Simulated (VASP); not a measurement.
# GW-BSE spectrum of CaO (Lime), part 2 of 4

Wanted: the lowest vertical excitons of CaO (Lime) and its absorption. The cell is of the rock-salt type, one of the forms listed for this formula. The start is a cell from a database of measured crystal structures.

VASP 6.6.1, plane waves and PAW; the level of theory is named at each step.

So far. Step 2 (Ground state): The cell has a gap of 3.65 eV on mesh and path. Step 3 (Empty bands): WAVECAR now holds 64 bands for 16 electrons. Its independent-particle dielectric tensor has xx, yy, zz = 3.9, 3.9, 3.9 on this mesh, which isn't tested for convergence in mesh or bands and lacks local fields.

### Step 4. G0W0

This step: G0W0 on PBE; plane waves and PAW (Ca_sv_GW, O_GW) (VASP 6.6.1).

G0W0 keeps orbitals and screening fixed and shifts each of the lowest NBANDSGW levels once. LWAVE keeps the quasiparticle levels in WAVECAR, and the W files hold the screened interaction for the next step.

File INCAR:

```
SYSTEM = CaO
PREC = Accurate
ENCUT = 440
ISMEAR = 0
SIGMA = 0.01
LREAL = .FALSE.
GGA = PE
NBANDS = 64
ALGO = EVGW0
NELMGW = 1
ENCUTGW = 100
NOMEGA = 48
PRECFOCK = Fast
NBANDSGW = 16
LWAVE = .TRUE.
LCHARG = .FALSE.
```

File POSCAR:

```
CaO
1.0
    0.0000000000      2.4065000000      2.4065000000
    2.4065000000      0.0000000000      2.4065000000
    2.4065000000      2.4065000000      0.0000000000
Ca O
1 1
Direct
    0.0000000000      0.0000000000      0.0000000000
    0.5000000000      0.5000000000      0.5000000000
```

File KPOINTS:

```
Automatic mesh
0
Gamma
10 10 10
0 0 0
```

Potentials, in the order of the species: Ca_sv_GW and O_GW (PBE family, release 64).

Launch:

```console
mpirun -np 8 vasp_std
```

Log:

```text
[banner, memory and clock lines left out]
running    8 mpi-ranks, on    1 nodes
 distrk:  each k-point on    8 cores,    1 groups
 distr:  one band on    1 cores,    8 groups

 POSCAR found type information on POSCAR CaO
 POSCAR found :  2 types and       2 ions
 [... a notice as in an earlier step ...]

|                                                                             |
|           W    W    AA    RRRRR   N    N  II  N    N   GGGG   !!!           |
|           W    W   A  A   R    R  NN   N  II  NN   N  G    G  !!!           |
|           W    W  A    A  R    R  N N  N  II  N N  N  G       !!!           |
|           W WW W  AAAAAA  RRRRR   N  N N  II  N  N N  G  GGG   !            |
|           WW  WW  A    A  R   R   N   NN  II  N   NN  G    G                |
|           W    W  A    A  R    R  N    N  II  N    N   GGGG   !!!           |
|                                                                             |
|     The default for ENCUTGWSOFT is different in this version of VASP.       |
|     please manually set ENCUTGWSOFT =100 in the INCAR file.                 |
|                                                                             |

 LDA part: xc-table for (Slater+PW92), standard interpolation
 found WAVECAR, reading the header
 POSCAR, INCAR and KPOINTS ok, starting setup
 FFT: planning ... GRIDC
 FFT: planning ... GRID_SOFT
 FFT: planning ... GRID
 reading WAVECAR
 the WAVECAR file was read successfully
 initial charge from wavefunction
 available memory per node:     46.11 GB, setting MAXMEM to     47218

 The Fermi energy was updated, please check that it is located mid-gap
 values below the HOMO (VB) or above the LUMO (CB) will cause erroneous energies
 E-fermi :   6.4158

 calculate exact exchange contribution
 the WAVEDER file was read successfully
energies w=
    0.000    0.000    1.312    0.000    2.619    0.000    3.916    0.000
    5.198    0.000    6.462    0.000    7.706    0.000    8.927    0.000
   10.126    0.000   11.302    0.000   12.458    0.000   13.596    0.000
   14.716    0.000   15.823    0.000   16.920    0.000   18.011    0.000
   19.099    0.000   20.189    0.000   21.286    0.000   22.394    0.000
   23.519    0.000   24.667    0.000   25.845    0.000   27.059    0.000
   28.318    0.000   29.632    0.000   31.011    0.000   32.468    0.000
   34.017    0.000   35.678    0.000   37.471    0.000   39.421    0.000
   41.563    0.000   43.934    0.000   46.589    0.000   49.592    0.000
   53.030    0.000   57.020    0.000   61.720    0.000   67.354    0.000
   74.243    0.000   82.873    0.000   94.004    0.000  108.908    0.000
  129.869    0.000  161.460    0.000  214.345    0.000  320.528    0.000
 responsefunction array rank=      72
 LDA part: xc-table for (Slater+PW92), standard interpolation

 min. memory requirement per mpi rank    483.2 MB, per node   3865.5 MB

 allocating   6 responsefunctions rank=    72
 shmem allocating  48 responsefunctions rank=    72
 response function shared by NCSHMEM nodes    1
 Doing            6  frequencies on each core in blocks of           48
NQ=   1    0.0000    0.0000    0.0000,
|.........|.........|.........|.........|.........|.........|.........|.........
 performed        992000 updates of chi_q(r,r)
 total number of BLAS operations         27.63 Gflops
NQ=   2    0.1000    0.0000    0.0000,
|.........|.........|.........|.........|.........|.........|.........|.........
 performed       2608000 updates of chi_q(r,r)
 total number of BLAS operations         77.36 Gflops
NQ=   3    0.2000    0.0000    0.0000,
|.........|.........|.........|.........|.........|.........|.........|.........
 performed       4224000 updates of chi_q(r,r)
 total number of BLAS operations        127.08 Gflops
NQ=   4    0.3000    0.0000    0.0000,
|.........|.........|.........|.........|.........|.........|.........|.........
 performed       5840000 updates of chi_q(r,r)
 total number of BLAS operations        180.06 Gflops
NQ=   5    0.4000    0.0000    0.0000,
|.........|.........|.........|.........|.........|.........|.........|.........
 performed       7456000 updates of chi_q(r,r)
 total number of BLAS operations        228.19 Gflops
NQ=   6    0.5000    0.0000    0.0000,
|.........|.........|.........|.........|.........|.........|.........|.........
 performed       8720000 updates of chi_q(r,r)
 total number of BLAS operations        277.77 Gflops
NQ=   7    0.1000    0.1000    0.0000,
|.........|.........|.........|.........|.........|.........|.........|.........
 performed      10171000 updates of chi_q(r,r)
 total number of BLAS operations        319.56 Gflops
NQ=   8    0.2000    0.1000    0.0000,
|.........|.........|.........|.........|.........|.........|.........|.........
 performed      12623000 updates of chi_q(r,r)
 total number of BLAS operations        394.97 Gflops
NQ=   9    0.3000    0.1000    0.0000,
|.........|.........|.........|.........|.........|.........|.........|.........
 performed      15075000 updates of chi_q(r,r)
 total number of BLAS operations        472.84 Gflops
NQ=  10    0.4000    0.1000    0.0000,
|.........|.........|.........|.........|.........|.........|.........|.........
 performed      17527000 updates of chi_q(r,r)
 total number of BLAS operations        560.92 Gflops
NQ=  11    0.5000    0.1000    0.0000,
|.........|.........|.........|.........|.........|.........|.........|.........
 performed      19979000 updates of chi_q(r,r)
 total number of BLAS operations        648.99 Gflops
NQ=  12   -0.4000    0.1000    0.0000,
|.........|.........|.........|.........|.........|.........|.........|.........
 performed      22431000 updates of chi_q(r,r)
 total number of BLAS operations        737.07 Gflops
NQ=  13   -0.3000    0.1000    0.0000,
|.........|.........|.........|.........|.........|.........|.........|.........
 performed      24883000 updates of chi_q(r,r)
 total number of BLAS operations        819.96 Gflops
NQ=  14   -0.2000    0.1000    0.0000,
|.........|.........|.........|.........|.........|.........|.........|.........
 performed      27335000 updates of chi_q(r,r)
 total number of BLAS operations        897.83 Gflops
NQ=  15   -0.1000    0.1000    0.0000,
|.........|.........|.........|.........|.........|.........|.........|.........
 performed      29230000 updates of chi_q(r,r)
 total number of BLAS operations        954.25 Gflops
NQ=  16    0.2000    0.2000    0.0000,
|.........|.........|.........|.........|.........|.........|.........|.........
 performed      30681000 updates of chi_q(r,r)
 total number of BLAS operations        996.04 Gflops
NQ=  17    0.3000    0.2000    0.0000,
|.........|.........|.........|.........|.........|.........|.........|.........
 performed      33133000 updates of chi_q(r,r)
 total number of BLAS operations       1066.67 Gflops
NQ=  18    0.4000    0.2000    0.0000,
|.........|.........|.........|.........|.........|.........|.........|.........
 performed      35585000 updates of chi_q(r,r)
 total number of BLAS operations       1152.14 Gflops
NQ=  19    0.5000    0.2000    0.0000,
|.........|.........|.........|.........|.........|.........|.........|.........
 performed      38037000 updates of chi_q(r,r)
 total number of BLAS operations       1225.14 Gflops
NQ=  20   -0.4000    0.2000    0.0000,
|.........|.........|.........|.........|.........|.........|.........|.........
 performed      40489000 updates of chi_q(r,r)
 total number of BLAS operations       1305.51 Gflops
NQ=  21   -0.3000    0.2000    0.0000,
|.........|.........|.........|.........|.........|.........|.........|.........
 performed      42941000 updates of chi_q(r,r)
 total number of BLAS operations       1383.38 Gflops
NQ=  22   -0.2000    0.2000    0.0000,
|.........|.........|.........|.........|.........|.........|.........|.........
 performed      44836000 updates of chi_q(r,r)
 total number of BLAS operations       1439.80 Gflops
NQ=  23    0.3000    0.3000    0.0000,
|.........|.........|.........|.........|.........|.........|.........|.........
 performed      46287000 updates of chi_q(r,r)
 total number of BLAS operations       1481.59 Gflops
NQ=  24    0.4000    0.3000    0.0000,
|.........|.........|.........|.........|.........|.........|.........|.........
 performed      48739000 updates of chi_q(r,r)
 total number of BLAS operations       1561.95 Gflops
NQ=  25    0.5000    0.3000    0.0000,
|.........|.........|.........|.........|.........|.........|.........|.........
 performed      51191000 updates of chi_q(r,r)
 total number of BLAS operations       1639.82 Gflops
NQ=  26   -0.4000    0.3000    0.0000,
|.........|.........|.........|.........|.........|.........|.........|.........
 performed      53643000 updates of chi_q(r,r)
 total number of BLAS operations       1722.72 Gflops
NQ=  27   -0.3000    0.3000    0.0000,
|.........|.........|.........|.........|.........|.........|.........|.........
 performed      55538000 updates of chi_q(r,r)
 total number of BLAS operations       1782.90 Gflops
NQ=  28    0.4000    0.4000    0.0000,
|.........|.........|.........|.........|.........|.........|.........|.........
 performed      56989000 updates of chi_q(r,r)
 total number of BLAS operations       1830.45 Gflops
NQ=  29    0.5000    0.4000    0.0000,
|.........|.........|.........|.........|.........|.........|.........|.........
 performed      59441000 updates of chi_q(r,r)
 total number of BLAS operations       1910.81 Gflops
NQ=  30   -0.4000    0.4000    0.0000,
|.........|.........|.........|.........|.........|.........|.........|.........
 performed      61336000 updates of chi_q(r,r)
 total number of BLAS operations       1965.40 Gflops
NQ=  31    0.5000    0.5000    0.0000,
|.........|.........|.........|.........|.........|.........|.........|.........
 performed      62516000 updates of chi_q(r,r)
 total number of BLAS operations       2004.09 Gflops
NQ=  32    0.3000    0.2000    0.1000,
|.........|.........|.........|.........|.........|.........|.........|.........
 performed      64993000 updates of chi_q(r,r)
 total number of BLAS operations       2077.82 Gflops
NQ=  33    0.4000    0.2000    0.1000,
|.........|.........|.........|.........|.........|.........|.........|.........
 performed      67937000 updates of chi_q(r,r)
 total number of BLAS operations       2174.29 Gflops
NQ=  34    0.5000    0.2000    0.1000,
|.........|.........|.........|.........|.........|.........|.........|.........
 performed      70881000 updates of chi_q(r,r)
 total number of BLAS operations       2270.76 Gflops
NQ=  35   -0.4000    0.2000    0.1000,
|.........|.........|.........|.........|.........|.........|.........|.........
 performed      73136000 updates of chi_q(r,r)
 total number of BLAS operations       2340.13 Gflops
NQ=  36    0.4000    0.3000    0.1000,
|.........|.........|.........|.........|.........|.........|.........|.........
 performed      75613000 updates of chi_q(r,r)
 total number of BLAS operations       2421.30 Gflops
NQ=  37    0.5000    0.3000    0.1000,
|.........|.........|.........|.........|.........|.........|.........|.........
 performed      78557000 updates of chi_q(r,r)
 total number of BLAS operations       2523.89 Gflops
NQ=  38   -0.4000    0.3000    0.1000,
|.........|.........|.........|.........|.........|.........|.........|.........
 performed      81501000 updates of chi_q(r,r)
 total number of BLAS operations       2614.43 Gflops
NQ=  39   -0.3000    0.3000    0.1000,
|.........|.........|.........|.........|.........|.........|.........|.........
 performed      84445000 updates of chi_q(r,r)
 total number of BLAS operations       2707.91 Gflops
NQ=  40   -0.2000    0.3000    0.1000,
|.........|.........|.........|.........|.........|.........|.........|.........
 performed      86684000 updates of chi_q(r,r)
 total number of BLAS operations       2779.01 Gflops
NQ=  41    0.5000    0.4000    0.1000,
|.........|.........|.........|.........|.........|.........|.........|.........
 performed      89161000 updates of chi_q(r,r)
 total number of BLAS operations       2862.74 Gflops
NQ=  42   -0.4000    0.4000    0.1000,
|.........|.........|.........|.........|.........|.........|.........|.........
 performed      92105000 updates of chi_q(r,r)
 total number of BLAS operations       2956.22 Gflops
NQ=  43   -0.3000    0.4000    0.1000,
|.........|.........|.........|.........|.........|.........|.........|.........
 performed      94344000 updates of chi_q(r,r)
 total number of BLAS operations       3027.33 Gflops
NQ=  44   -0.4000    0.5000    0.1000,
|.........|.........|.........|.........|.........|.........|.........|.........
 performed      96239000 updates of chi_q(r,r)
 total number of BLAS operations       3089.43 Gflops
NQ=  45   -0.4000    0.4000    0.2000,
|.........|.........|.........|.........|.........|.........|.........|.........
 performed      98716000 updates of chi_q(r,r)
 total number of BLAS operations       3163.17 Gflops
NQ=  46   -0.3000    0.4000    0.2000,
|.........|.........|.........|.........|.........|.........|.........|.........
 performed     100971000 updates of chi_q(r,r)
 total number of BLAS operations       3232.54 Gflops
NQ=  47   -0.3000    0.5000    0.2000,
|.........|.........|.........|.........|.........|.........|.........|.........
 performed     102866000 updates of chi_q(r,r)
 total number of BLAS operations       3290.83 Gflops
 resolving degeneracies of screened two electron integrals

 calculate QP shifts <psi_nk| G(iteration)W_0 |psi_nk>: iteration 1
 writing wavefunctions
 entering main loop
```

Wall time 5.8 min (8 MPI ranks of Intel Xeon 6975P-C (Granite Rapids), shared host); peak memory 3.7 GiB.

From OUTCAR (step 4):

```text
The static configuration has the point symmetry O_h .

 Found     47 irreducible k-points:

   k-points           NKPTS =     47   k-points in BZ     NKDIM =   1000   number of bands    NBANDS=     64

   NELECT =      16.0000    total number of electrons

 E-fermi :   6.4158

 QP shifts <psi_nk| G(iteration)W_0 |psi_nk>: iteration 1
 for sc-GW calculations column KS-energies equals QP-energies in previous step
 and V_xc(KS)=  KS-energies - (<T + V_ion + V_H > + <T+V_H+V_ion>^1  + <V_x>^1)
 k-point   1 :       0.0000    0.0000    0.0000
  band No.  KS-energies  QP-energies   sigma(KS)   V_xc(KS)     V^pw_x(r,r')   Z            occupation Imag(sigma)
    ...
      5     -10.9242     -12.6646     -21.8240     -19.2073     -30.6790       0.6651       2.0000       0.9890
      6       4.5890       3.8808     -20.0915     -19.1469     -24.3969       0.7498       2.0000       0.2107
      7       4.5890       3.8808     -20.0915     -19.1469     -24.3969       0.7498       2.0000       0.2107
      8       4.5890       3.8808     -20.0915     -19.1469     -24.3969       0.7498       2.0000       0.2107
      9       9.2864       9.9739      -9.9607     -10.7926      -6.2524       0.8264       0.0000      -0.1316
     10      10.8150      12.9024     -11.0210     -13.6182      -6.5801       0.8037       0.0000      -0.1818
     11      10.8150      12.9024     -11.0210     -13.6182      -6.5801       0.8037       0.0000      -0.1818
     12      10.8150      12.9024     -11.0210     -13.6182      -6.5801       0.8037       0.0000      -0.1818
    ...

 k-point   2 :       0.1000    0.0000    0.0000
  band No.  KS-energies  QP-energies   sigma(KS)   V_xc(KS)     V^pw_x(r,r')   Z            occupation Imag(sigma)
    ...
      5     -10.7818     -12.5448     -22.0396     -19.4172     -30.6981       0.6723       2.0000       0.9530
      6       4.2308       3.4525     -19.3867     -18.3500     -23.5621       0.7507       2.0000       0.2149
      7       4.4511       3.7332     -19.8941     -18.9368     -24.1786       0.7499       2.0000       0.2136
      8       4.4511       3.7332     -19.8941     -18.9368     -24.1786       0.7499       2.0000       0.2136
      9       9.7409      10.4990     -10.4439     -11.3674      -6.8014       0.8209       0.0000      -0.1342
     10      10.7804      12.8052     -11.0573     -13.5774      -6.6807       0.8035       0.0000      -0.1810
     11      10.9840      13.1036     -11.1329     -13.7776      -6.6621       0.8015       0.0000      -0.1866
     12      10.9840      13.1036     -11.1329     -13.7776      -6.6621       0.8015       0.0000      -0.1866
    ...

 k-point   3 :       0.2000    0.0000    0.0000
  band No.  KS-energies  QP-energies   sigma(KS)   V_xc(KS)     V^pw_x(r,r')   Z            occupation Imag(sigma)
    ...
      5     -10.4528     -12.2423     -22.4677     -19.8398     -30.7779       0.6809       2.0000       0.8871
      6       3.4669       2.5597     -18.2955     -17.0790     -22.3877       0.7457       2.0000       0.2361
      7       4.1228       3.3773     -19.4800     -18.4830     -23.7403       0.7477       2.0000       0.2221
      8       4.1228       3.3773     -19.4800     -18.4830     -23.7403       0.7477       2.0000       0.2221
      9      10.6757      11.9978     -10.2404     -11.8662      -6.1085       0.8132       0.0000      -0.1650
     10      10.9056      12.3959     -11.9762     -13.8437      -8.1473       0.7980       0.0000      -0.1662
     11      11.4516      13.6747     -11.4410     -14.2268      -6.8788       0.7980       0.0000      -0.2013
     12      11.4516      13.6747     -11.4410     -14.2268      -6.8788       0.7980       0.0000      -0.2013
    ...

[... 7 parts as in an earlier step ...]

[... 5 further parts left out ...]
```

This step gave:

```yaml
quasiparticle_gap_on_the_mesh: 5.760 eV
smallest_direct_quasiparticle_gap_on_the_mesh: 6.093 eV
gap_of_the_starting_orbitals_on_the_mesh: 3.654 eV
```

GW takes the gap from 3.654 to 5.760 eV. The value holds for 64 bands, ENCUTGW = 100 eV and this mesh, and isn't shown to be converged in them.

### Going back to the frequency grid

One setting of the run of step 4 needs a second look, although the log doesn't warn of it: the frequency grid. With NOMEGA = 48 and the range left to VASP, the grid reaches 321 eV, and near 10 eV its points lie 1.20 eV apart. Unless CSHIFT is set, fewer frequencies also mean a wider broadening of the response, and a wide broadening shifts the quasiparticle levels.

The rerun takes more frequencies, sets the end of the grid's dense part (OMEGAMAX), and fixes CSHIFT so that grid and broadening can be tested one at a time. After a fresh ground state and empty bands, the GW step runs with these changes:

```diff
-NOMEGA = 48
+NOMEGA = 384
+MAXMEM = 1400
+OMEGAMAX = 30
+CSHIFT = 0.2
```

MAXMEM only caps each rank's memory. All runs of the test:

| run | NOMEGA | OMEGAMAX (eV) | CSHIFT (eV) | spacing near 10 eV (eV) | gap (eV) | wall time |
| --- | --- | --- | --- | --- | --- | --- |
| first run | 48 | default | default | 1.20 | 5.760 | 5.8 min |
| the same again | 48 | default | default | 1.20 | 5.760 | 8.3 min |
| test | 192 | 30 | 0.4 | 0.30 | 5.734 | 9.7 min |
| test | 192 | 30 | 0.2 | 0.30 | 5.723 | 24 min |
| rerun | 384 | 30 | 0.2 | 0.15 | 5.722 | 14 min |

Doubling the grid from 192 to 384 points moves the gap by 1 meV. Halving the broadening from 0.4 to 0.2 eV moves it by 11 meV. That leaves about 0.02 eV of doubt from the frequency integration. The first run was on 8 MPI ranks of Intel Xeon 6975P-C (Granite Rapids), shared host. The new runs used another build of VASP 6.6.1, on 16 MPI ranks of AMD EPYC (Zen 4) in a virtual machine, shared host.

The quasiparticle gap on this mesh is 5.72 eV, not 5.76 eV: the first grid put it 0.04 eV too high. The GW correction to the starting gap is +2.07 eV in place of +2.11 eV. The smallest direct gap goes from 6.09 to 6.06 eV. Anything else that rests on VASP's first quasiparticle levels still carries the first grid's error. The reruns keep the bands, response cutoff and k mesh of the first, so they say nothing about convergence in those.

(Part 2 of 4 ends here.)

[Lines on the potential files, build, host, timing and source positions are cut from VASP's logs without a mark.]

[Logs are printed without paths, hosts, clocks, repeated set-up lines and the standing remarks that a program may print on its own settings, such as how far it seeks lower states.]

[Hosts, paths, dates, database ids (printed as entryN), source tags and the programs' standing remarks are cut or masked in the printed files.]

[Pressures printed for these runs are not shown converged in the cutoff: they can be off by several GPa and have the wrong sign.]
